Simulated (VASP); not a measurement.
**Quasiparticle energies of HfS2 in VASP**

How does the gap of HfS2 change from the starting functional to GW? The cell is of the CdI2 type, one of the forms listed for this formula. The start joins lattice constants measured in a paper with the fractional positions of a database entry.

Program: VASP 6.6.1. Level of theory: PBE; plane waves and PAW (Hf_sv_GW, S_GW), in the first sound run; inputs show where later runs differ. Results are calculated unless marked as measured.

**Measured values to reproduce.**

For HfS2, 1T layered (bulk crystal), “Stress-Tuned Optical Transitions in Layered 1T-MX2 (M=Hf, Zr, Sn; X=S, Se) Crystals” (2022, pmc:9565717) quotes earlier work: band gap (fundamental indirect gap, first of three quoted experimental values) 1.96 eV [Literature value, temperature not stated; other quoted experiments give 1.80 and 1.87 eV.].

Report form: the programs' logs are mostly left out.

### Step 1. Starting point

The structure is trigonal, space group P-3m1 (No. 164). The conventional cell has a = 3.635 Å, b = 3.635 Å, c = 5.850 Å, α = 90.00°, β = 90.00°, γ = 120.00°. Hf has 6 S at 2.55 Å nearest. Nearest to S lie 3 Hf at 2.55 Å. Farther neighbours and most contacts between anions are not listed.

Structure file:

```xyz
3
Lattice="3.6350 0.0000 0.0000 -1.8175 3.1480 0.0000 0.0000 0.0000 5.8500" Properties=species:S:1:pos:R:3 pbc="T T T"
Hf    0.0000    0.0000    0.0000
S     1.8175    1.0493    4.4062
S     0.0000    2.0987    1.4438
```

### Step 2. Ground state

The orbitals come from a self-consistent PBE run with a tight EDIFF and a narrow smearing. KPOINTS_OPT adds the bands along a path, which shows whether the mesh holds the band edges.

INCAR

```
SYSTEM = HfS2
PREC = Accurate
ENCUT = 330
EDIFF = 1E-08
NELM = 100
ISMEAR = 0
SIGMA = 0.01
LREAL = .FALSE.
ALGO = Normal
GGA = PE
NBANDS = 18
LASPH = .TRUE.
LORBIT = 11
LWAVE = .TRUE.
LCHARG = .FALSE.
KPAR = 8
```

POSCAR

```
HfS2
1.0
    3.6350000000      0.0000000000      0.0000000000
   -1.8175000000      3.1480020000      0.0000000000
    0.0000000000      0.0000000000      5.8500000000
Hf S
1 2
Direct
    0.0000000000      0.0000000000      0.0000000000
    0.6666666700      0.3333333300      0.7531927089
    0.3333333300      0.6666666700      0.2468072911
```

KPOINTS

```
Automatic mesh
0
Gamma
6 6 4
0 0 0
```

KPOINTS_OPT

```
Line mode
12
Line-mode
Reciprocal
  0.00000000   0.00000000   0.00000000 GAMMA
  0.50000000   0.00000000   0.00000000 M

  0.50000000   0.00000000   0.00000000 M
  0.33333333   0.33333333   0.00000000 K

  0.33333333   0.33333333   0.00000000 K
  0.00000000   0.00000000   0.00000000 GAMMA

  0.00000000   0.00000000   0.00000000 GAMMA
  0.00000000   0.00000000   0.50000000 A

  0.00000000   0.00000000   0.50000000 A
  0.50000000   0.00000000   0.50000000 L

  0.50000000   0.00000000   0.50000000 L
  0.33333333   0.33333333   0.50000000 H

  0.33333333   0.33333333   0.50000000 H
  0.00000000   0.00000000   0.50000000 A

  0.50000000   0.00000000   0.50000000 L
  0.50000000   0.00000000   0.00000000 M

  0.33333333   0.33333333   0.00000000 K
  0.33333333   0.33333333   0.50000000 H
```

PAW data sets: Hf_sv_GW and S_GW (PBE family, release 64).

On the command line:

```sh
> mpirun -np 8 vasp_std
```

It took 9.6 s on 8 MPI ranks of AMD EPYC 9R45, shared host; peak memory 1.3 GiB; 71 s of CPU time.

This step gave:

```
free energy (TOTEN)               : -25.66 eV
Fermi energy                      : 4.888 eV
pressure                          : 0.9842 GPa
least gap on mesh and path        : 0.9906 eV
least direct gap on mesh and path : 1.880 eV
```

The highest empty bands on the path are converged less tightly, to about 0.1 eV. The electronic bands at the labelled points (eV, zero at the valence-band top; v1 is the highest filled band, c1 the lowest empty one):

| point | v4 | v3 | v2 | v1 | c1 | c2 | c3 | c4 |
| --- | --- | --- | --- | --- | --- | --- | --- | --- |
| Γ | -2.86 | -0.15 | -0.15 | -0.01 | 1.89 | 1.89 | 2.51 | 5.28 |
| 0.45 of the way | -2.62 | -2.50 | -1.04 | -0.40 | 1.60 | 2.98 | 3.25 | 5.24 |
| M | -2.58 | -2.54 | -2.05 | -1.42 | 1.13 | 3.93 | 3.96 | 6.18 |
| 0.55 of the way | -2.71 | -2.37 | -2.34 | -1.74 | 2.13 | 3.60 | 3.72 | 5.51 |
| K | -3.59 | -2.23 | -2.23 | -1.71 | 2.48 | 3.60 | 3.60 | 5.55 |
| 0.55 of the way | -2.95 | -2.44 | -1.58 | -0.51 | 2.08 | 2.59 | 3.69 | 4.87 |
| Γ | -2.86 | -0.15 | -0.15 | -0.01 | 1.89 | 1.89 | 2.51 | 5.28 |
| 0.45 of the way | -2.84 | -0.78 | -0.22 | -0.22 | 1.87 | 1.87 | 2.68 | 5.46 |
| A | -2.82 | -1.91 | -0.30 | -0.30 | 1.84 | 1.84 | 2.77 | 5.74 |
| 0.45 of the way | -2.62 | -2.15 | -1.05 | -0.93 | 1.53 | 3.03 | 3.66 | 4.81 |
| L | -2.71 | -2.42 | -1.14 | -0.93 | 0.99 | 3.91 | 4.00 | 5.63 |
| 0.55 of the way | -2.70 | -2.55 | -1.92 | -1.33 | 1.87 | 3.63 | 3.70 | 5.41 |
| H | -3.78 | -2.29 | -1.87 | -1.87 | 2.68 | 3.24 | 3.24 | 6.16 |
| 0.45 of the way | -2.57 | -2.08 | -1.97 | -0.94 | 2.35 | 2.39 | 3.98 | 5.08 |
| A | -2.82 | -1.91 | -0.30 | -0.30 | 1.84 | 1.84 | 2.77 | 5.74 |
| jump to L | -2.71 | -2.42 | -1.14 | -0.93 | 0.99 | 3.91 | 4.00 | 5.63 |
| 0.55 of the way | -2.62 | -2.46 | -1.52 | -1.29 | 1.10 | 3.92 | 3.98 | 5.76 |
| M | -2.58 | -2.54 | -2.05 | -1.42 | 1.13 | 3.93 | 3.96 | 6.18 |
| jump to K | -3.59 | -2.23 | -2.23 | -1.71 | 2.48 | 3.60 | 3.60 | 5.55 |
| 0.45 of the way | -3.69 | -2.07 | -2.07 | -1.94 | 2.57 | 3.43 | 3.43 | 5.80 |
| H | -3.78 | -2.29 | -1.87 | -1.87 | 2.68 | 3.24 | 3.24 | 6.16 |

Of the projections kept (Hf, S), the largest for each band there; the rest of the weight can lie on other orbitals:

| point | v4 | v3 | v2 | v1 | c1 | c2 | c3 | c4 |
| --- | --- | --- | --- | --- | --- | --- | --- | --- |
| Γ | S 0.58 | S 0.96 | S 0.96 | S 0.96 | Hf 0.92 | Hf 0.92 | Hf 0.89 | Hf 0.55 |
| M | S 0.67 | S 0.62 | S 0.95 | S 0.94 | Hf 0.79 | Hf 0.99 | Hf 0.97 | Hf 0.90 |
| K | S 0.72 | S 0.79 | S 0.79 | S 0.94 | Hf 0.94 | Hf 0.74 | Hf 0.74 | Hf 0.77 |
| Γ | S 0.58 | S 0.96 | S 0.96 | S 0.96 | Hf 0.92 | Hf 0.92 | Hf 0.89 | Hf 0.55 |
| A | S 0.58 | S 0.96 | S 0.96 | S 0.96 | Hf 0.92 | Hf 0.92 | Hf 0.86 | Hf 0.55 |
| L | S 0.64 | S 0.64 | S 0.94 | S 0.95 | Hf 0.82 | Hf 0.98 | Hf 0.97 | S 0.81 |

The cell has a gap of 0.991 eV on mesh and path. Spin-orbit coupling is left out, which can shift or reorder these edges.

### Step 3. Empty bands, functional PBE

ALGO = Exact makes the empty bands from the converged ground state in one step. LOPTICS writes the k-derivatives of the orbitals (WAVEDER), which give the long-wavelength limit of the screening.

INCAR

```
SYSTEM = HfS2
PREC = Accurate
ENCUT = 330
ISMEAR = 0
SIGMA = 0.01
LREAL = .FALSE.
GGA = PE
NBANDS = 432
LASPH = .TRUE.
ALGO = Exact
NELM = 1
LWAVE = .TRUE.
LCHARG = .FALSE.
LOPTICS = .TRUE.
NEDOS = 1000
CSHIFT = 0.1
```

POSCAR is that of step 2.

KPOINTS is that of step 2.

On the command line:

```sh
> mpirun -np 8 vasp_std
```

Run time: 12 s. Hardware: 8 MPI ranks; peak memory 1.4 GiB.

The gap is read at the computed k points alone, so it is an upper bound if they miss the band edges.

A gap read on the k-mesh alone can miss the band edges.

This step gave:

```
gap on the k-mesh              : 0.9974 eV
least direct gap on the k-mesh : 1.880 eV
```

WAVECAR now holds 432 bands for 24 electrons. Its independent-particle dielectric tensor has xx, yy, zz = 12.6, 12.6, 7.8 on this mesh, which isn't tested for convergence in mesh or bands and lacks local fields.

### Step 4. evGW0

This step: evGW0 on PBE; plane waves and PAW (Hf_sv_GW, S_GW) (VASP 6.6.1).

The lowest NBANDSGW levels in G are updated for four passes while W stays fixed, so the result depends less on the starting levels.

INCAR

```
SYSTEM = HfS2
PREC = Accurate
ENCUT = 330
ISMEAR = 0
SIGMA = 0.01
LREAL = .FALSE.
GGA = PE
NBANDS = 432
LASPH = .TRUE.
ALGO = EVGW0
NELMGW = 4
ENCUTGW = 200
NOMEGA = 48
PRECFOCK = Fast
NBANDSGW = 24
LWAVE = .FALSE.
LCHARG = .FALSE.
```

POSCAR is that of step 3.

KPOINTS is that of step 3.

On the command line:

```sh
> mpirun -np 8 vasp_std
```

Run time: 69 min. Hardware: 8 MPI ranks; peak memory 4.4 GiB.

Numbers from this step:

| Property | Result |
| --- | --- |
| quasiparticle gap on the mesh | 2.391 eV |
| smallest direct quasiparticle gap on the mesh | 3.322 eV |
| gap of the starting orbitals on the mesh | 0.9974 eV |

QP gap by iteration, by row:

| iteration | gap (eV) | direct gap (eV) |
| --- | --- | --- |
| 1 | 2.18 | 3.093 |
| 2 | 2.357 | 3.284 |
| 3 | 2.386 | 3.317 |
| 4 | 2.391 | 3.322 |

GW takes the gap from 0.997 to 2.391 eV. The last pass still moved it by +5 meV. Spin-orbit coupling is left out. The value holds for 432 bands, ENCUTGW = 200 eV and this mesh, and isn't shown to be converged in them. VASP warns that the automatic setting of its frequency mesh failed and advises more k points, so the value is in doubt.

### Step 5. Orbitals for another starting point

This step: PBE; plane waves and PAW (Hf_sv_GW, S_GW) (VASP 6.6.1).

A hybrid converges faster from good orbitals, so a cheap PBE run writes WAVECAR first.

INCAR

```
SYSTEM = HfS2
PREC = Accurate
ENCUT = 330
EDIFF = 1E-05
NELM = 100
ISMEAR = 0
SIGMA = 0.01
LREAL = .FALSE.
ALGO = Normal
GGA = PE
NBANDS = 18
LASPH = .TRUE.
LORBIT = 11
LWAVE = .TRUE.
LCHARG = .FALSE.
KPAR = 8
```

POSCAR is that of step 4.

KPOINTS is that of step 4.

On the command line:

```sh
> mpirun -np 8 vasp_std
```

It took 4.4 s on 8 MPI ranks; peak memory 1.2 GiB; 30 s of CPU time.

Numbers from this step:

- Fermi energy: 4.886 eV
- pressure: 0.9823 GPa
- gap on the k-mesh: 0.9973 eV
- least direct gap on the k-mesh: 1.881 eV

The run ends at a pressure of 0.98 GPa, with forces up to 0.011 eV/Å.

### Step 6. Another starting point

This step: HSE06; plane waves and PAW (Hf_sv_GW, S_GW) (VASP 6.6.1).

To see how much the result owes to its start, the ground state is made again with HSE06. EDIFF is tight for accurate orbitals, and a narrow smearing avoids fractional occupations.

INCAR

```
SYSTEM = HfS2
PREC = Accurate
ENCUT = 330
EDIFF = 1E-08
NELM = 100
ISMEAR = 0
SIGMA = 0.01
LREAL = .FALSE.
ALGO = Normal
LHFCALC = .TRUE.
AEXX = 0.25
GGA = PE
HFSCREEN = 0.2
LASPH = .TRUE.
NBANDS = 18
PRECFOCK = Fast
LORBIT = 11
LWAVE = .TRUE.
LCHARG = .FALSE.
KPAR = 8
```

POSCAR is that of step 5.

KPOINTS is that of step 5.

The run starts from files that an earlier step left in the folder.

On the command line:

```sh
> mpirun -np 8 vasp_std
```

Elapsed: 6.3 min, on 8 MPI ranks; peak memory 2 GiB.

The PAW data sets were made with PBE, which is usual practice but a small mismatch for other functionals.

Numbers from this step:

```yaml
free_energy_toten: -29.83 eV
fermi_energy: 4.307 eV
gap_on_the_k_mesh: 1.819 eV
least_direct_gap_on_the_k_mesh: 2.799 eV
```

### Step 7. Empty bands, functional HSE06

INCAR

```
SYSTEM = HfS2
PREC = Accurate
ENCUT = 330
ISMEAR = 0
SIGMA = 0.01
LREAL = .FALSE.
LHFCALC = .TRUE.
AEXX = 0.25
GGA = PE
HFSCREEN = 0.2
LASPH = .TRUE.
NBANDS = 432
PRECFOCK = Fast
ALGO = Exact
NELM = 1
LWAVE = .TRUE.
LCHARG = .FALSE.
LOPTICS = .TRUE.
NEDOS = 1000
CSHIFT = 0.1
```

POSCAR is that of step 6.

KPOINTS is that of step 6.

The WAVECAR or CHGCAR of an earlier step is read.

On the command line:

```sh
> mpirun -np 8 vasp_std
```

It took 23 min on 8 MPI ranks; peak memory 2.7 GiB.

### Step 8. G0W0

This step: G0W0 on HSE06; plane waves and PAW (Hf_sv_GW, S_GW) (VASP 6.6.1).

G0W0 keeps orbitals and screening fixed and shifts each of the lowest NBANDSGW levels once.

INCAR

```
SYSTEM = HfS2
PREC = Accurate
ENCUT = 330
ISMEAR = 0
SIGMA = 0.01
LREAL = .FALSE.
LHFCALC = .TRUE.
AEXX = 0.25
GGA = PE
HFSCREEN = 0.2
LASPH = .TRUE.
NBANDS = 432
PRECFOCK = Fast
ALGO = EVGW0
NELMGW = 1
ENCUTGW = 200
NOMEGA = 48
NBANDSGW = 24
LWAVE = .FALSE.
LCHARG = .FALSE.
```

POSCAR is that of step 7.

KPOINTS is that of step 7.

The run starts from files that an earlier step left in the folder.

On the command line:

```sh
> mpirun -np 8 vasp_std
```

Elapsed: 18 min, on 8 MPI ranks; peak memory 5.1 GiB; 2.4 h of CPU time.

This step gave:

| Item | Value |
| --- | --- |
| quasiparticle gap on the mesh | 2.464 eV |
| smallest direct quasiparticle gap on the mesh | 3.408 eV |
| gap of the starting orbitals on the mesh | 1.819 eV |

GW takes the gap from 1.819 to 2.464 eV. That is +283 meV against the one-shot pass on PBE. Spin-orbit coupling is left out. The value holds for 432 bands, ENCUTGW = 200 eV and this mesh, and isn't shown to be converged in them. VASP warns that the automatic setting of its frequency mesh failed and advises more k points, so the value is in doubt.

### Step 9. Summary

This step: GW series: evGW0 on PBE, G0W0 on HSE06; plane waves and PAW (VASP 6.6.1).

Derived from the runs above.

Cost is wall time times ranks on a shared host, with the step that makes the empty bands. GW runs:

| level | bands | ENCUTGW (eV) | NOMEGA | k mesh | starting gap (eV) | quasiparticle gap (eV) | direct gap (eV) | cost (core minutes) |
| --- | --- | --- | --- | --- | --- | --- | --- | --- |
| evGW0 on PBE | 432 | 200 | 48 | 6x6x4 | 0.9974 | 2.391 | 3.322 | 549.9 |
| G0W0 on HSE06 | 432 | 200 | 48 | 6x6x4 | 1.819 | 2.464 | 3.408 | 329.4 |

### Step 10. Outcome

```yaml
evgw0_on_pbe_432_bands_encutgw_200_ev_nomega_48_mesh_6x6x4: 0.997 → 2.391 eV
g0w0_on_hse06_432_bands_encutgw_200_ev_nomega_48_mesh_6x6x4: 1.819 → 2.464 eV
```

In words: evGW0 gives a quasiparticle gap of 2.391 eV on the mesh, 1.39 eV over the PBE gap on the same mesh. On mesh and path the starting valence top lies at Γ, or a path point next to it and level with it, and the conduction bottom at (0.5, 0, 0.5), so the starting gap is indirect. At the starting level the gap on the GW mesh lies within 20 meV of that on the path. Over the final values of the levels run here the gap spans 2.39 to 2.46 eV. In evGW0 the first pass, which is the one-shot result, gives 2.180 eV and pass 4 gives 2.391 eV; the last pass changed the gap by +5 meV, so the loop is converged. One-shot gaps: 2.180 eV from PBE and 2.464 eV from HSE06. The starting gaps span 0.82 eV and the one-shot gaps 0.28 eV. Bands, response cutoff and mesh weren't tested for convergence. Spin-orbit coupling is left out; with Hf in the cell it can split or shift band edges, by an amount that depends on which atoms form them and isn't tested here. At HSE06 the same positions carry forces of up to 0.26 eV/Å. VASP warned that the automatic setting of its frequency mesh failed, and advised more k points, in all GW runs. Those values are in doubt. Not tabulated here, as repeats of values shown or as unfit to read for their mesh, reference level or band range: eps2 curves (empty bands); eps1 curves and static values (empty bands); gaps (empty bands).

Calculation against experiment:

```
                 quantity  measured              PBE     evGW0 on PBE            HSE06    G0W0 on HSE06
band gap (least gap) (eV)      1.96  0.99 (-0.97 eV)  2.39 (+0.43 eV)  1.82 (-0.14 eV)  2.46 (+0.50 eV)
```

Cost of the run behind each value, in core time: PBE 77 s, evGW0 on PBE 9.1 h, HSE06 50 min, G0W0 on HSE06 2.4 h.

Measured values from pmc:9565717 (2022).

How well it matches: The band gap is off by +0.43 eV at evGW0 on PBE. Of the levels listed, nearest comes HSE06 (-0.14 eV). Spin-orbit coupling, left out here, can change the gap with such heavy elements. Zero-point and thermal motion shift the measured gap. No cell relaxation is part of this session.

### Correction: the frequency grid was too coarse

One thing was left open. The log of the run of step 4 says:

```text
 -----------------------------------------------------------------------------
|                                                                             |
|           W    W    AA    RRRRR   N    N  II  N    N   GGGG   !!!           |
|           W    W   A  A   R    R  NN   N  II  NN   N  G    G  !!!           |
|           W    W  A    A  R    R  N N  N  II  N N  N  G       !!!           |
|           W WW W  AAAAAA  RRRRR   N  N N  II  N  N N  G  GGG   !            |
|           WW  WW  A    A  R   R   N   NN  II  N   NN  G    G                |
|           W    W  A    A  R    R  N    N  II  N    N   GGGG   !!!           |
|                                                                             |
|     Automatic setting of frequency mesh for GW failed. Frequency mesh       |
|     properly not suitable for determining QP energies. Consider             |
|     increasing number of kpoints.                                           |
|                                                                             |
 -----------------------------------------------------------------------------
```

The input set NOMEGA = 48 and nothing else about the grid, which reaches 355 eV with a spacing of 0.79 eV near 10 eV. Its first step, 0.93 eV, is too large beside a starting gap of 1.00 eV. The warning suggests more k points, but the grid itself can be refined on the same mesh. Unless CSHIFT is set, fewer frequencies also mean a wider broadening of the response, and a wide broadening shifts the quasiparticle levels.

The rerun takes more frequencies, sets the end of the grid's dense part (OMEGAMAX), and fixes CSHIFT so that grid and broadening can be tested one at a time. After a fresh ground state and empty bands, the GW step runs with these changes:

```diff
-NOMEGA = 48
+NOMEGA = 384
+MAXMEM = 1400
+OMEGAMAX = 30
+CSHIFT = 0.2
```

MAXMEM only caps each rank's memory. All runs of the test:

| run | NOMEGA | OMEGAMAX (eV) | CSHIFT (eV) | spacing near 10 eV (eV) | grid warning | gap (eV) | wall time |
| --- | --- | --- | --- | --- | --- | --- | --- |
| first run | 48 | default | default | 0.79 | yes | 2.391 | 69 min |
| the same again | 48 | default | default | 0.79 | yes | 2.390 | 50 min |
| test | 192 | 30 | 0.4 | 0.31 | no | 2.175 | 64 min |
| test | 192 | 30 | 0.2 | 0.31 | no | 2.149 | 63 min |
| rerun | 384 | 30 | 0.2 | 0.15 | no | 2.146 | 88 min |

Doubling the grid from 192 to 384 points moves the gap by 3 meV, and the warning is gone. Halving the broadening from 0.4 to 0.2 eV moves it by 26 meV. The rerun is thus converged in the frequency integration to about 0.03 eV. The first run was on 8 MPI ranks of AMD EPYC 9R45 (Zen 5), shared host. The new runs used another build of VASP 6.6.1, on 27 MPI ranks of AMD EPYC (Zen 3) in a virtual machine, shared host.

Both GW runs, repeated in this way:

| run | first gap (eV) | rerun (eV) | change (eV) | direct gap (eV) | NOMEGA | last doubling (eV) | wall time, on various hosts |
| --- | --- | --- | --- | --- | --- | --- | --- |
| evGW0 on PBE (step 4) | 2.391 | 2.146 | -0.245 | 3.322 → 3.059 | 48 → 384 | -0.003 | 69 min (8 ranks) → 88 min (27 ranks) |
| G0W0 on HSE06 (step 8) | 2.464 | 2.298 | -0.166 | 3.408 → 3.233 | 48 → 384 | 0.000 | 18 min (8 ranks) → 28 min (16 ranks) |

The coarse grids put every gap too high, by 0.17 to 0.24 eV. The reruns' values replace them. The error isn't the same in every run: differences between these gaps change by up to 0.08 eV, so comparisons between the runs should be read from the reruns too. Anything else that rests on VASP's first quasiparticle levels still carries the first grid's error. The reruns keep the bands, response cutoff and k mesh of the first, so they say nothing about convergence in those.

[Lines on the potential files, build, host, timing and source positions are cut from VASP's logs without a mark.]

[Logs are printed without paths, hosts, clocks, repeated set-up lines and the standing remarks that a program may print on its own settings, such as how far it seeks lower states.]

[Hosts, paths, dates, database ids (printed as entryN), source tags and the programs' standing remarks are cut or masked in the printed files.]

[Pressures printed for these runs are not shown converged in the cutoff: they can be off by several GPa and have the wrong sign.]

[In band tables of VASP the shares of atoms and orbitals are scaled to a sum of 1 inside the atoms' spheres.]
